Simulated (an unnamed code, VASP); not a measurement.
## GaSb in two plane-wave programs

One calculation is typed for both programs; each brings its own data sets. How far apart do they land? The structure shown comes from an earlier run, which isn't shown and may have moved the atoms alone.

Method: plane waves, with VASP 6.6.1 beside it; LDA, in the unnamed code.

## 1. The starting structure

It takes space group F-43m (No. 216, cubic). Conventional cell: a = 9.003 Å, b = 9.003 Å, c = 9.003 Å, α = 90.00°, β = 90.00°, γ = 90.00°. Nearest to Ga lie 4 Sb at 3.90 Å. Nearest to Sb lie 4 Ga at 3.90 Å. Farther neighbours are not listed.

As a file:

```cif
data_structure
_symmetry_space_group_name_H-M 'F-43m'
_symmetry_Int_Tables_number 216
_cell_length_a 9.0029
_cell_length_b 9.0029
_cell_length_c 9.0029
_cell_angle_alpha 90.000
_cell_angle_beta 90.000
_cell_angle_gamma 90.000
_cell_volume 729.72
loop_
_atom_site_label
_atom_site_type_symbol
_atom_site_symmetry_multiplicity
_atom_site_Wyckoff_symbol
_atom_site_fract_x
_atom_site_fract_y
_atom_site_fract_z
_atom_site_occupancy
Ga1 Ga 4 a 0.00000 0.00000 0.00000 1
Sb1 Sb 4 d 0.25000 0.25000 0.75000 1
```

## 2. The unnamed code: elastic constants, LDA, pair 1

The unnamed code runs on its default PAW (the set named soft_2) files.

Elastic constants are differences of stresses under small strains, so they test the stress and the mesh.

input.yaml reads:

```yaml
crystal:
  lattice:
    - [0.0, 4.5014719001, 4.5014719001]
    - [4.5014719001, 0.0, 4.5014719001]
    - [4.5014719001, 4.5014719001, 0.0]
  atoms:
    - { symbol: Ga, position: [0.0, 0.0, 0.0] }
    - { symbol: Sb, position: [0.25, 0.25, 0.25] }
kpoints:
  mp_grid: { grid: [1, 1, 1] }
hamiltonian:
  xc: lda
scf:
  occupations: { method: gaussian, width: 0.1 }
output:
  forces: true
  stress: true
  eigenvalues: true
elastic:
  mode: relaxed_ion
  stencil: two_point
```

The run is started by

```bash
dft run input.yaml --threads 4 --pin off --max-ram 8192MiB --backend cpu --events-out ev --progress --plain --runs-dir out
```

Numbers of over 12 decimals in the logs are rounded to 6 here.

Output:

```text
Engine: dft, aarch64-unknown-linux-gnu
Pseudopotentials: kind: paw
Pseudopotential: Ga, paw, valence charge 13, recommended cutoff 420 eV (normal), Ga.paw
Pseudopotential: Sb, paw, valence charge 15, recommended cutoff 420 eV (normal), Sb.paw
Functional definition: SPW92
  exchange = slater_x
  correlation = pw_c
Crystal: 2 atoms, lattice volume = 182.429 Å³
Basis set: ecut = 420 eV, 3527 PW (Γ)
Bands: 18, of which v1, the nominal top of the filled ones, is band 14 counted from 1 (13 counted from 0)
Symmetry: 24 space group operations
Space group: F-43m (ITA 216), of the structure as read, at distance tolerance 5.7e-5 Å
k-points: 1
Non-local potential: Ga, projectors of the file, l = 0: 2, l = 1: 2, l = 2: 3, l = 3: 1
Non-local potential: Sb, projectors of the file, l = 0: 2, l = 1: 2, l = 2: 2, l = 3: 2
PAW form: soft (Blöchl's): semilocal exchange-correlation on the pseudo side does not see the compensation charge
PAW frozen core: Ga, regenerated for the run's functional, and the local potential with it (the file was generated under x = pbe(κ = 0.804, μ = 0.219515), c = pbe(β = 0.066725))
PAW frozen core: Sb, regenerated for the run's functional, and the local potential with it (the file was generated under x = pbe(κ = 0.804, μ = 0.219515), c = pbe(β = 0.066725))
PAW one-centre angular grid: Ga, 590 points (default); XC on 64 Gauss nodes
PAW one-centre angular grid: Sb, 590 points (default); XC on 64 Gauss nodes
Initial density: superposition of atomic densities (neutral atoms: chi_scale 0, normalization atom), corrected by the library's trained network
Initial wavefunctions: pseudopotential atomic-orbital guess
Functional: x = slater, c = lda
SCF iter   1: F=—  HF=-10036.772172 eV  |F-HF|=—  |Δ(HF+E_count)|=         —  Δρ=8.69e-3  dr2=5.28e-1  ethr=1.77e-3  ⟨swp⟩=6.0  Hψ=89  notcnv=0
preconditioner: auto → LDOS  [insulator: Δε(μ)=2.102 eV  Ē_g=4.621 eV  σ=0.100 eV  W_gap=0.67  n_scr=26 (ndim 8)  ℏωp=7.8 eV  f_vac=0.381  D(μ)=30.85/eV (n_scr^D=530)  ε∞_Penn≈3.8  β→1.0]
SCF iter   2: F=—  HF=-10036.681795 eV  |F-HF|=—  |Δ(HF+E_count)|=   9.04e-2  Δρ=6.24e-3  dr2=2.86e-1  ethr=1.77e-3  ⟨swp⟩=1.0  Hψ=26  notcnv=0
SCF iter   3: F=—  HF=-10036.647543 eV  |F-HF|=—  |Δ(HF+E_count)|=   3.43e-2  Δρ=4.63e-3  dr2=1.12e-1  ethr=1.02e-3  ⟨swp⟩=3.0  Hψ=30  notcnv=0
SCF iter   4: F=—  HF=-10036.655253 eV  |F-HF|=—  |Δ(HF+E_count)|=   7.71e-3  Δρ=4.71e-3  dr2=8.75e-2  ethr=4.00e-4  ⟨swp⟩=2.0  Hψ=39  notcnv=0
SCF iter   5: F=—  HF=-10036.627855 eV  |F-HF|=—  |Δ(HF+E_count)|=   2.74e-2  Δρ=1.99e-3  dr2=2.43e-2  ethr=3.13e-4  ⟨swp⟩=2.0  Hψ=25  notcnv=0
SCF iter   6: F=—  HF=-10036.627667 eV  |F-HF|=—  |Δ(HF+E_count)|=   1.88e-4  Δρ=8.88e-4  dr2=3.06e-3  ethr=8.66e-5  ⟨swp⟩=2.0  Hψ=22  notcnv=0
SCF iter   7: F=—  HF=-10036.627598 eV  |F-HF|=—  |Δ(HF+E_count)|=   6.88e-5  Δρ=1.75e-4  dr2=9.98e-5  ethr=1.09e-5  ⟨swp⟩=2.0  Hψ=41  notcnv=0
SCF iter   8: F=—  HF=-10036.627678 eV  |F-HF|=—  |Δ(HF+E_count)|=   8.02e-5  Δρ=5.96e-5  dr2=2.05e-5  ethr=3.56e-7  ⟨swp⟩=2.0  Hψ=33  notcnv=0
SCF iter   9: F=—  HF=-10036.627677 eV  |F-HF|=—  |Δ(HF+E_count)|=   1.47e-6  Δρ=1.05e-5  dr2=3.41e-7  ethr=7.33e-8  ⟨swp⟩=2.0  Hψ=23  notcnv=0
SCF iter  10: F=—  HF=-10036.627697 eV  |F-HF|=—  |Δ(HF+E_count)|=   2.03e-5  Δρ=1.79e-6  dr2=1.11e-8  ethr=1.22e-9  ⟨swp⟩=2.0  Hψ=33  notcnv=0
[...]
SCF iter  15: F=-10036.627697 eV  HF=-10036.627697 eV  |F-HF|=0.00e0  |Δ(HF+E_count)|=  1.82e-12  Δρ=8.29e-10  dr2=1.81e-15  ethr=1.00e-12  ⟨swp⟩=4.0  Hψ=51  notcnv=0
smearing: bands 12 to 14 share 4.000 electrons (bands counted from 0; each is filled to between 0.6667 and 0.6667 of a full level; at each k-point the levels lie within 2.8e-14 eV, against a smearing width of 0.1000 eV). These levels lie on atom 1 (counted from 0 in the run's list of atoms), on whose pseudo-atomic orbitals the least share of any combination of these levels is 0.892. The entropy term TS of this state is 0.1543 eV
SCF 1 converged in 15 iterations: F = -10036.627697 eV  dr2 = 1.81e-15
  greatest PAW one-centre occupation: 0.998 electrons in one spin orbital (limit 2), on the Sb atom at site 1 (counted from 0), in its partial waves of l = 2
Crystal: 2 atoms, lattice volume = 182.064 Å³
Symmetry: 8 space group operations
[...]
SCF iter   4: F=—  HF=-10038.930365 eV  |F-HF|=—  |Δ(HF+E_count)|=  2.40e-10  Δρ=1.91e-7  dr2=8.85e-11  ethr=1.23e-12  ⟨swp⟩=2.0  Hψ=33  notcnv=0
SCF iter   5: F=—  HF=-10038.930365 eV  |F-HF|=—  |Δ(HF+E_count)|=  3.64e-12  Δρ=1.51e-7  dr2=6.78e-11  ethr=3.16e-13 (applied; sched 1.00e-12)  ⟨swp⟩=2.0  Hψ=33  notcnv=0
SCF iter   6: F=—  HF=-10038.930365 eV  |F-HF|=—  |Δ(HF+E_count)|=  3.64e-12  Δρ=1.07e-7  dr2=3.37e-11  ethr=2.42e-13 (applied; sched 1.00e-12)  ⟨swp⟩=1.0  Hψ=18  notcnv=0
SCF iter   7: F=—  HF=-10038.930365 eV  |F-HF|=—  |Δ(HF+E_count)|=    0.00e0  Δρ=4.65e-8  dr2=6.36e-12  ethr=1.20e-13 (applied; sched 1.00e-12)  ⟨swp⟩=1.0  Hψ=18  notcnv=0
SCF iter   8: F=—  HF=-10038.930365 eV  |F-HF|=—  |Δ(HF+E_count)|=  3.64e-12  Δρ=1.11e-8  dr2=3.54e-13  ethr=2.27e-14 (applied; sched 1.00e-12)  ⟨swp⟩=1.0  Hψ=18  notcnv=0
[...]
smearing: bands 12 to 14 share 4.000 electrons (bands counted from 0; each is filled to between 0.6638 and 0.6695 of a full level; at each k-point the levels lie within 1.1e-3 eV, against a smearing width of 0.1000 eV). These levels lie on atom 1 (counted from 0 in the run's list of atoms), on whose pseudo-atomic orbitals the least share of any combination of these levels is 0.891. The entropy term TS of this state is 0.1543 eV
smearing: bands 12 to 14 share 4.000 electrons (bands counted from 0; each is filled to between 0.6602 and 0.6731 of a full level; at each k-point the levels lie within 2.5e-3 eV, against a smearing width of 0.1000 eV). These levels lie on atom 1 (counted from 0 in the run's list of atoms), on whose pseudo-atomic orbitals the least share of any combination of these levels is 0.890. The entropy term TS of this state is 0.1542 eV
2 of the elastic batch's strained cells closed on another state than the unstrained crystal's, so that the constants are between two states. The farthest is the member of strain η4, δ = +2.0e-3: the two states' filled orbitals part by 1.000, averaged over the k-points, and by 1.000 at one (0: one state; 1: an orbital that one fills and the other leaves empty or, under typed occupations or an excitation over a fill by count, two orbitals of unlike fill that trade places); up to 0.900 and 0.900 are taken as one state's
WARN: C44 and the rest of its column (C14 to C64, from strain 23), every constant that the crystal's symmetry builds from them, which can be the whole tensor where fewer than six strains are applied, and every modulus and the stability verdict built on them may be wrong in sign or size. Seen: in the pair of strain-23 cells at ±0.0020; in the cell at −0.0020 the ions' relaxation parts from the harmonic prediction from its forces and displacements by 33454 %; the limit at this strain's size is 2.00 %. Do: rerun the whole batch at denser k-point meshes (`kpoints.mp_grid`) until the constants change by less than you need. [rest of the remark cut]
SCF converged after 15 iterations
Free energy (F): -10036.627697 eV
Harris-Foulkes:  -10036.627697 eV  (|F-HF|=0.00e0)
Internal energy: -10036.473435 eV  (E = F + TS)
E sigma→0 (E₀):  -10036.550566 eV
Entropy (-TS):   -0.154262 eV (-77.131 meV/atom)
Fermi energy:    -0.452039 eV
--- Per-component energies (eV) ---
  E_band       = -473.318062
  E_kinetic    = 319.664035
  E_local      = -5299.788824  (includes V_loc(G=0)·N_el)
  E_nonlocal   = 787.372240
  E_hartree    = 2382.200121
  E_xc         = -201.724609
  E_vxc        = -148.975683  (∫ρ·V_xc dr)
  E_paw        = -6331.727100  (= ΣΔE_a)
  E_vpaw       = -895.989943  (= ΣTr[D̂ρ^β])
  E_aug_tail   = -0.000128  (compensation charges beyond the density's cutoff)
  E_ewald      = -1694.756474
  E_core_change = 2.287303  (= ΣΔE_core)
  E_smearing   = -0.154262  (= −TS)
  E_closure    = -0.000000  (closes the sum)
  Σ components = -10036.627697   (vs F -10036.627697, Δ=0.00e0)
--- Forces (eV/Å), atoms counted from 1 ---
  atom   1  Ga    -0.00000000     0.00000000    -0.00000000
  atom   2  Sb     0.00000000     0.00000000    -0.00000000
  max |Σ_I F_I| component: 6.51e-23 eV/Å
--- Stress (GPa, compression-positive) ---
       -0.005542      -0.000000       0.000000
        0.000000      -0.005542      -0.000000
        0.000000      -0.000000      -0.005542
  P = ⅓ Tr σ = -0.0055 GPa (-0.055 kbar)
--- Band table (eV) ---
  k-point 0: bands = [... 10 lower, -8.3038, -5.4683, -0.4825, -0.4825, -0.4825, 1.2400, 1.2400, 1.2400]
--- Elastic constants: 2 strain directions × 2 members + reference (group order 24) ---
  dense FFT box of the reference and of every strained cell: 45×45×45
  strains applied: 11, 23; error gains: componentwise 1.00 (the most a stress slope's error grows in a printed constant), spectral 1.73 (1 for all six strains in a standard setting)
  C = ∂σ_k/∂η_j (tension-positive GPa; Voigt order 11 22 33 23 13 12):
        -2.638      7.979      7.979     -0.000      0.000      0.000
         7.979     -2.638      7.979     -0.000      0.000     -0.000
         7.979      7.979     -2.638     -0.000     -0.000      0.000
        -0.000      0.000      0.000  -1814.293     -0.000      0.000
         0.000      0.000     -0.000      0.000  -1814.293     -0.000
        -0.000      0.000     -0.000     -0.000     -0.000  -1814.293
  reference stress σ⁰ (GPa):      0.006      0.006      0.006      0.000     -0.000     -0.000
  C* (energy form; C + prestress term) asymmetry max|C*_kj − C*_jk| = 1.776e-15 GPa — a small one proves nothing (zero by symmetry where the batch's group is 432, −43m or m−3m); a large one is finite-difference/SCF noise where every solve meets its electron count
  moduli (Voigt/Reuss/Hill, GPa): K = 4.44/4.44/4.44   G = -1090.70/-13.21/-551.96   E = 40.95   ν = -1.037
  mechanically stable: NO (min eigenvalue of sym C = -1814.29 GPa)
  harmonic check of the ions' relaxations: strain 23: 1 of 1 pair far from harmonic (see the warning)
  the stresses are not corrected for the forces that the relaxations left standing (`elastic.f_tol`)
  strain η (Voigt 11):  stress-route row diagonal C_11 = -2.64 GPa, energy-path curvature d²(F+E_count+ΔE)/dδ²/Ω₀ = -2.42 GPa
         δ    σ_11 (GPa)             F (eV)   n_scf  n_hpsi   n_pw
    -2.000e-3       0.0112      -10036.6277323      13     439   3527   relax 0 steps, max|allowed force component| 3.56e-23 eV/Å
     2.000e-3       0.0006      -10036.6277288      11     396   3551   relax 0 steps, max|allowed force component| 1.03e-23 eV/Å
  strain η (Voigt 23):  stress-route row diagonal C_44 = -1814.29 GPa, energy-path curvature d²(F+E_count+ΔE)/dδ²/Ω₀ = -1011148.96 GPa
         δ    σ_23 (GPa)             F (eV)   n_scf  n_hpsi   n_pw
    -2.000e-3       3.6286      -10038.9303645       3     230   3527   relax 14 steps, max|allowed force component| 7.58e-6 eV/Å
     2.000e-3      -3.6286      -10038.9303649       2     176   3527   relax 14 steps, max|allowed force component| 7.36e-6 eV/Å
```

The job ended after 13 s (4 threads of Arm Neoverse V2, shared host; peak memory 0.34 GiB).

## Correction: too coarse a k mesh for elastic constants

The run discussed here is from a later part, so its input isn't shown above.

The elastic constants of VASP's elastic run of GaSb at LDA with a volume of 91.21 Å³ an atom come from the Γ point alone. They are small differences of stresses, which magnify any error of sampling. Where there is no gap, a strain also moves states across the Fermi level, and with few k points each crossing weighs heavily, so the shear constants above all can be far off. VASP doesn't warn of that. The tensor has a negative eigenvalue, which would make the crystal mechanically unstable.

Below, "first run" is VASP's elastic run of GaSb at LDA with a volume of 91.21 Å³ an atom. The reruns have denser meshes. The cell needs mending first: a single point on a 10×10×10 mesh shows a stress of up to 3.3 GPa on it. It is relaxed there (ISIF = 3; on 4 ranks, 2 runs), which takes its volume from 91.21 to 27.77 Å³ an atom, and the series runs on that cell. The relaxation frees the cell's shape and the atoms too, within their symmetry. So the new constants are those of the relaxed structure (space group No. 216), which lies 2.326 eV an atom below the first run's on that mesh, and needn't be the material's lowest. Changes from the first run's INCAR to the rerun's:

```diff
+KPAR = 8
```

The rerun's KPOINTS:

```
Automatic mesh
0
Gamma
16 16 16
0 0 0
```

KPAR sets how the ranks divide the work, and VASP may round the number of bands up to suit it. The runs side by side:

| run | k mesh | volume (Å³/atom) | C11 (GPa) | C12 (GPa) | C44 (GPa) |
| --- | --- | --- | --- | --- | --- |
| first run | 1×1×1 | 91.21 | -2.5 | 8.1 | -0.4 |
| the same again | 1×1×1 | 91.21 | -2.5 | 8.1 | -0.4 |
| test | 10×10×10 | 27.77 | 85.9 | 39.4 | 41.6 |
| test | 12×12×12 | 27.77 | 86.3 | 39.7 | 41.9 |
| rerun | 16×16×16 | 27.77 | 86.6 | 39.9 | 42.2 |

The last three rows agree within 0.7 GPa, though the series still drifts, so more may remain. The first run was on 2 MPI ranks of Intel Xeon Platinum 8488C (Sapphire Rapids), shared host. The later ones used another build of VASP 6.6.1, on AMD EPYC (Zen 3 and Zen 4) in virtual machines on shared hosts.

C11 goes from -2.5 to 86.6 GPa, C12 goes from 8.1 to 39.9 GPa and C44 goes from -0.4 to 42.2 GPa. The rerun's tensor is that of a stable crystal, so the instability came from the set-up. The first constants, modes and cell are no properties of GaSb. The unnamed code's run of that pair had the same setting and wasn't repeated, so the pair only shows how the two programs differ on such a set-up. The constants that this study has on 6×6×6 are from a coarser mesh than the series needed too, and shouldn't be taken as converged.

(Part 1 of 3 ends here.)

[Lines on the potential files, build, host, timing and source positions are cut from VASP's logs without a mark.]

[Logs are printed without paths, hosts, clocks, repeated set-up lines and the standing remarks that a program may print on its own settings, such as how far it seeks lower states.]

[Hosts, paths, dates, database ids (printed as entryN), source tags and the programs' standing remarks are cut or masked in the printed files.]

[VASP runs that did not converge can be left out without a line of their own.]
